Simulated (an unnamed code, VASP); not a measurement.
## One calculation of Si8N, two programs

INCAR

```
SYSTEM = Si8N
  ALGO = Normal
  EDIFF = 1E-7
  EDIFFG = -0.01
  ENCUT = 600
  GGA = PE
  IBRION = 2
  ISIF = 3
  ISMEAR = 0
  LASPH = .TRUE.
  LCHARG = .FALSE.
  LREAL = .FALSE.
  LWAVE = .FALSE.
  NELM = 100
  NSW = 100
  PREC = Accurate
  SIGMA = 0.1
```

File KPOINTS:

```
k-points
0
G
  6 6 14
  0 0 0
```

File POSCAR:

```
Si8N
1.0
    8.1775890297      0.0000000000      0.0000000000
   -4.0887945148      7.0819998414      0.0000000000
    0.0000000000      0.0000000000      2.6703201544
Si N
8 1
Direct
    0.8354507520      0.1645492480      0.0000000000
    0.8354507520      0.6709015039      0.0000000000
    0.3290984961      0.1645492480      0.0000000000
    0.1645492480      0.8354507520      0.0000000000
    0.1645492480      0.3290984961      0.0000000000
    0.6709015039      0.8354507520      0.0000000000
    0.3333333333      0.6666666667      0.0000000000
    0.6666666667      0.3333333333      0.0000000000
    0.0000000000      0.0000000000      0.5000000000
```

Input for the unnamed code:

```yaml
crystal:
  lattice:
    - [8.1775890297, 0.0, 0.0]
    - [-4.0887945148, 7.0819998414, 0.0]
    - [0.0, 0.0, 2.6703201544]
  atoms:
    - { symbol: Si, position: [0.835450752, 0.164549248, 0.0] }
    - { symbol: Si, position: [0.835450752, 0.6709015039, 0.0] }
    - { symbol: Si, position: [0.3290984961, 0.164549248, 0.0] }
    - { symbol: Si, position: [0.164549248, 0.835450752, 0.0] }
    - { symbol: Si, position: [0.164549248, 0.3290984961, 0.0] }
    - { symbol: Si, position: [0.6709015039, 0.835450752, 0.0] }
    - { symbol: Si, position: [0.3333333333, 0.6666666667, 0.0] }
    - { symbol: Si, position: [0.6666666667, 0.3333333333, 0.0] }
    - { symbol: "N", position: [0.0, 0.0, 0.5] }
basis:
  ecutwfc: 420
kpoints:
  mp_grid: { grid: [6, 6, 14] }
hamiltonian:
  xc: pbe
scf:
  occupations: { method: gaussian, width: 0.1 }
output:
  forces: true
  stress: true
  eigenvalues: true
relax:
  adjacent_minimum: "off"
  f_tol: 0.01
  max_steps: 80
  cell: { stress_tol: 0.05 }
```

Alike in both runs: task relaxation of cell and atoms; functional PBE; k mesh 6 × 6 × 14; occupations gaussian, width 0.1 eV; no spin polarisation.

|  | VASP | unnamed code |
| --- | --- | --- |
| version | VASP 6.6.1 | unnamed code |
| potentials or method | VASP PAW PBE potentials, release 64 (Si, N), cutoff 600 eV | scalar-relativistic, plane waves, PAW |
| valence electrons in the cell | 37 | 37 |

```tsv
	VASP	unnamed code	unnamed code less VASP
gap on the k mesh at the Fermi level, each at its own relaxed structure (eV)	none	none	-
relaxed volume (Å³/atom)	17.16	17.16	+0.004
relaxed length of the cell vector where the two differ most in proportion (Å)	2.659	2.658	-0.0011
```

A gap of «none» marks a metal or a gap that the smearing closes.

Noted on VASP's run: too few bands were computed for a metal, which may touch its energy and stress.

Run times:

- unnamed code: 70 s of wall time on 1 thread of an Arm Neoverse V1, started by `dft run input.yaml --threads 1 --pin off --max-ram 2048MiB --backend cpu --events-out ev --progress --plain --runs-dir out`.

Each time is that of a single run on a host shared with other jobs, which can slow it. The unnamed code's time covers its whole relaxation, of 4 steps. The unnamed code was a development build. These times show the scale of the cost.

A second look at the settings:

The output of the VASP run above holds a warning:

```
Your highest band is occupied at some k-points! Unless you are
performing a calculation for an insulator or semiconductor, without
unoccupied bands, you have included TOO FEW BANDS!! Please increase
the parameter NBANDS in file INCAR to ensure that the highest band
is unoccupied at all k-points. It is always recommended to include
a few unoccupied bands to accelerate the convergence of
molecular-dynamics runs (even for insulators or semiconductors),
since the presence of unoccupied bands improves wavefunction
prediction and helps to suppress 'band-crossings'.
```

With 23 bands the highest one wasn't always empty. A run without an empty band can't tell whether further states should be occupied, and if they should, its results are off.

The run was repeated with this line in the INCAR, all else as before:

```
NBANDS = 33
```

The warning no longer appears.

|  | first run | second run |
| --- | --- | --- |
| relaxed volume per atom (Å³) | 17.16 | 17.13 |
| relaxed length of the third cell vector (Å) | 2.659 | 2.657 |

Here the values hardly move, which could only be known by checking.

Both runs used VASP 6.6.1, the later one in a build with local bug fixes.
